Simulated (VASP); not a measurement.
# SrTe7 (Im-3m) in VASP: a series of runs, part 2 of 2

VASP 6.6.1.

## (4) Single point, PBE

This run uses another cell than the first one, of 29.87 Å³/atom.

Input file INCAR:

```
ALGO     = Normal         # electronic algorithm
EDIFF    = 1E-7           # SCF threshold, eV
ENCUT    = 520            # plane-wave cutoff, eV
GGA      = PE             # functional
ISIF     = 2              # what is computed and relaxed
ISMEAR   = 0              # smearing method
LASPH    = T              # aspherical terms in the spheres
LCHARG   = F              # write CHGCAR
LREAL    = F              # projectors in reciprocal space
LWAVE    = F              # write WAVECAR
NBANDS   = 36             # bands
NELM     = 80             # most SCF steps
PREC     = Accurate       # precision mode
SIGMA    = 0.1            # smearing width, eV
```

Input file KPOINTS:

```
k-points
0
Gamma
  8 8 8
```

Input file POSCAR:

```
SrTe7
1.0
   -3.9093225507      3.9093225507      3.9093225507
    3.9093225507     -3.9093225507      3.9093225507
    3.9093225507      3.9093225507     -3.9093225507
Sr Te
1 7
Direct
    0.0000000000      0.0000000000      0.0000000000
    0.0000000000      0.5000000000      0.5000000000
    0.5000000000      0.5000000000      0.0000000000
    0.5000000000      0.0000000000      0.5000000000
    0.0000000000      0.0000000000      0.5000000000
    0.0000000000      0.5000000000      0.0000000000
    0.5000000000      0.0000000000      0.0000000000
    0.5000000000      0.5000000000      0.5000000000
```

Started as:

```sh
$ cat potpaw_PBE.64/Sr_sv/POTCAR potpaw_PBE.64/Te/POTCAR > POTCAR
$ mpirun -np 1 vasp_std > vasp.out
```

Wall time 2.3 min (1 thread of Intel Xeon 6975P-C (Granite Rapids), shared host); peak memory 0.46 GiB.

The run converged. Its results:

```
Free energy            : -24.8977 eV
Pressure               : 0.0 GPa
Band gap on the k mesh : zero (bands 26 and 27 overlap by 1.56 eV)
```

Levels at points of the mesh, in eV from the Fermi level:
```tsv
k point	band 22	band 23	band 24	band 25	band 26	band 27	band 28	band 29	band 30	band 31
(0.00, 0.00, 0.00)	0.10	0.10	0.73	0.73	0.73	1.81	1.86	1.86	1.86	2.15
(0.50, 0.00, 0.00)	-1.99	-1.75	-1.20	-1.12	-0.74	0.87	1.00	1.02	1.06	1.69
(0.50, 0.50, 0.50)	-1.60	-1.60	-0.81	-0.81	-0.81	-0.69	-0.69	-0.69	-0.55	-0.55
```

Caveat: spin-orbit coupling is left out, which moves the levels of the heavy elements.

## (5) Relaxation of cell and atoms, PBE

This run uses another cell than the first one, of 34.86 Å³/atom.

Input file INCAR:

```
SYSTEM = SrTe7
ALGO = Normal
EDIFF = 1E-6
EDIFFG = -0.04
ENCUT = 600
GGA = PE
IBRION = 2
ISIF = 3
ISMEAR = 0
LASPH = .TRUE.
LCHARG = .FALSE.
LREAL = .FALSE.
LWAVE = .FALSE.
NELM = 60
NSW = 90
PREC = Accurate
SIGMA = 0.1
```

Input file KPOINTS:

```
k-points
0
G
  4 4 4
  0 0 0
```

Changes to POSCAR since step 4:

```diff
@@ -2,5 +2,5 @@
 1.0
-   -3.9093225507      3.9093225507      3.9093225507
-    3.9093225507     -3.9093225507      3.9093225507
-    3.9093225507      3.9093225507     -3.9093225507
+   -4.1157198800      4.1157198800      4.1157198800
+    4.1157198800     -4.1157198800      4.1157198800
+    4.1157198800      4.1157198800     -4.1157198800
 Sr Te
```

Started as:

```sh
$ cat potpaw_PBE.64/Sr_sv/POTCAR potpaw_PBE.64/Te/POTCAR > POTCAR
$ mpirun -np 1 vasp_std > vasp.out
```

Run time: 2.2 min. Hardware: 1 thread of Intel Xeon 6975P-C (Granite Rapids), shared host; peak memory 0.55 GiB.

It converged, with:

- Free energy: -25.1259 eV
- Relaxed volume: 29.52 Å³/atom
- Relaxed cell: a = 6.745 Å, b = 6.745 Å, c = 6.745 Å, α = 109.47°, β = 109.47°, γ = 109.47°
- Space group after relaxing (to 0.1 Å): Im-3m (No. 229)
- Energy gained by relaxing: 106.3 meV/atom
- Ionic steps: 3
- Pressure after relaxing: 0.0 GPa

The path:
| step | energy change (eV) | largest force (eV/Å) | pressure (GPa) | volume (Å³) |
| --- | --- | --- | --- | --- |
| 1 | 0.0000 | 0.0000 | -5.41 | 278.87 |
| 2 | -0.8471 | 0.0000 | 0.47 | 234.02 |
| 3 | -0.8502 | 0.0000 | 0.01 | 236.18 |

Final structure:
```
Sr Te
1.0
    -3.89397    3.89397    3.89397
     3.89397   -3.89397    3.89397
     3.89397    3.89397   -3.89397
Sr Te
1 7
Direct
  0.00000 0.00000 0.00000
  0.00000 0.50000 0.50000
  0.50000 0.50000 0.00000
  0.50000 0.00000 0.50000
  0.00000 0.00000 0.50000
  0.00000 0.50000 0.00000
  0.50000 0.00000 0.00000
  0.50000 0.50000 0.50000
```

Levels at points of the mesh, in eV from the Fermi level:
```tsv
k point	band 23	band 24	band 25	band 26	band 27	band 28	band 29	band 30
(0.00, 0.00, 0.00)	0.13	0.77	0.77	0.77	1.83	1.91	1.91	1.91
(0.50, 0.00, 0.00)	-1.75	-1.18	-1.11	-0.73	0.91	1.04	1.06	1.10
(0.50, 0.50, 0.50)	-1.58	-0.80	-0.80	-0.80	-0.68	-0.68	-0.68	-0.53
```

Caveat: the volume moved by over 15 % at a fixed basis, so the end points are rough; the highest band isn't always empty, so the run may have too few bands; spin-orbit coupling is left out, which moves the levels of the heavy elements.

## (6) Relaxation of cell and atoms, PBE

Input file INCAR:

```
PREC = Accurate
ENCUT = 600
EDIFF = 1E-6
ISMEAR = 0
SIGMA = 0.1
LREAL = False
LASPH = True
NELM = 80
ALGO = Normal
ISIF = 3
LWAVE = False
LCHARG = False
GGA = PE
IBRION = 2
NSW = 100
EDIFFG = -0.01
```

Input file KPOINTS:

```
regular mesh
0
Gamma
  8 8 8
```

Changes to POSCAR since step 5:

```diff
@@ -2,5 +2,5 @@
 1.0
-   -4.1157198800      4.1157198800      4.1157198800
-    4.1157198800     -4.1157198800      4.1157198800
-    4.1157198800      4.1157198800     -4.1157198800
+   -3.8855183381      3.8855183381      3.8855183381
+    3.8855183381     -3.8855183381      3.8855183381
+    3.8855183381      3.8855183381     -3.8855183381
 Sr Te
```

Potentials or basis: VASP PAW PBE potentials, release 64 (Sr_sv, Te).

Started as:

```sh
$ cat potpaw_PBE.64/Sr_sv/POTCAR potpaw_PBE.64/Te/POTCAR > POTCAR
$ mpirun -np 1 vasp_std > vasp.out
```

It took 5.8 min on 1 thread of Intel Xeon 6975P-C (Granite Rapids), shared host; peak memory 0.56 GiB.

The run converged. Its results:

* Free energy: -24.8952 eV
* Relaxed volume: 29.86 Å³/atom
* Relaxed cell: a = 6.770 Å, b = 6.770 Å, c = 6.770 Å, α = 109.47°, β = 109.47°, γ = 109.47°
* Space group after relaxing (to 0.1 Å): Im-3m (No. 229)
* Energy gained by relaxing: 1.4 meV/atom
* Ionic steps: 3
* Pressure after relaxing: 0.0 GPa

The path:
```
step  energy change (eV)  largest force (eV/Å)  pressure (GPa)  volume (Å³)
   1              0.0000                0.0000            0.89       234.64
   2             -0.0105                0.0000           -0.26       240.23
   3             -0.0116                0.0000            0.00       238.88
```

Final structure:
```xyz
8
Lattice="-3.9088 3.9088 3.9088 3.9088 -3.9088 3.9088 3.9088 3.9088 -3.9088" Properties=species:S:1:pos:R:3 pbc="T T T"
Sr    0.0000    0.0000    0.0000
Te    3.9088    0.0000    0.0000
Te    0.0000    0.0000    3.9088
Te    0.0000    3.9088    0.0000
Te    1.9544    1.9544   -1.9544
Te    1.9544   -1.9544    1.9544
Te   -1.9544    1.9544    1.9544
Te    1.9544    1.9544    1.9544
```

Levels at points of the mesh, in eV from the Fermi level:
| k point | band 23 | band 24 | band 25 | band 26 | band 27 | band 28 | band 29 | band 30 |
| --- | --- | --- | --- | --- | --- | --- | --- | --- |
| (0.00, 0.00, 0.00) | 0.10 | 0.73 | 0.73 | 0.73 | 1.81 | 1.85 | 1.85 | 1.85 |
| (0.50, 0.00, 0.00) | -1.75 | -1.20 | -1.13 | -0.75 | 0.87 | 1.00 | 1.02 | 1.06 |
| (0.50, 0.50, 0.50) | -1.61 | -0.81 | -0.81 | -0.81 | -0.69 | -0.69 | -0.69 | -0.55 |

Caveat: the highest band isn't always empty, so the run may have too few bands; spin-orbit coupling is left out, which moves the levels of the heavy elements.

## (7) The runs side by side

| task | cell | k mesh | cutoff (eV) | gap on the mesh (eV) | pressure (GPa) | relaxed volume (Å³/atom) |
| --- | --- | --- | --- | --- | --- | --- |
| single point | a = 6.730 Å, angles 109.5°, 8 atoms | 4 × 4 × 4 | 520 | none | 0.3 | - |
| single point | a = 7.129 Å, angles 109.5°, 8 atoms | 4 × 4 × 4 | 520 | none | -5.4 | - |
| single point | a = 6.771 Å, angles 109.5°, 8 atoms | 8 × 8 × 8 | 520 | none | 0.0 | - |
| relaxation of cell and atoms | relaxed from a = 7.129 Å, angles 109.5°, 8 atoms | 4 × 4 × 4 | 600 | - | 0.0 | 29.52 |
| relaxation of cell and atoms | relaxed from a = 6.730 Å, angles 109.5°, 8 atoms | 8 × 8 × 8 | 600 | - | 0.0 | 29.86 |

Alike in all rows: level PBE; potentials or basis VASP PAW PBE potentials, release 64 (Sr_sv, Te); no spin polarisation; smearing gaussian 0.1 eV.

Caveats: spin-orbit coupling is left out, which moves the levels of the heavy elements; the highest band isn't always empty, so the run may have too few bands (at least some runs); the cell stands under tension (at least some runs); the volume moved by over 15 % at a fixed basis, so the end points are rough (at least some runs).

Absolute energies hang on the potentials; compare differences alone.

Follow-up:

There is a warning in the output of some of the VASP runs behind these results:

```
Your highest band is occupied at some k-points! Unless you are
performing a calculation for an insulator or semiconductor, without
unoccupied bands, you have included TOO FEW BANDS!! Please increase
the parameter NBANDS in file INCAR to ensure that the highest band
is unoccupied at all k-points. It is always recommended to include
a few unoccupied bands to accelerate the convergence of
molecular-dynamics runs (even for insulators or semiconductors),
since the presence of unoccupied bands improves wavefunction
prediction and helps to suppress 'band-crossings'.
```

With so few bands the highest one wasn't always empty. A run without an empty band can't tell whether further states should be occupied, and if they should, its results are off.

The runs in the next table were repeated with the change shown and all else as before. The warning no longer appears. No other runs are compared here.

| run | change | quantity | first run | second run |
| --- | --- | --- | --- | --- |
| SrTe7, PBE, 4×4×4 mesh | NBANDS default → 44 | energy per atom, σ → 0 (eV) | -3.1400 | -3.1420 |
| SrTe7, PBE, 8×8×8 mesh | NBANDS default → 44 | energy per atom, σ → 0 (eV) | -3.1101 | -3.1104 |

As far as this setting goes, the second runs' values are the better ones. But at least one second run ends far from its input cell, whose plane waves it kept, so it should be relaxed again from there. The other settings and the input cells are as before, and weren't tested. What the text above works out from the first values needs another look.

All runs used VASP 6.6.1, the later ones in a build with local bug fixes. The second runs took 5.7 min to 10 min each on one core of an Intel Xeon, on a shared host.
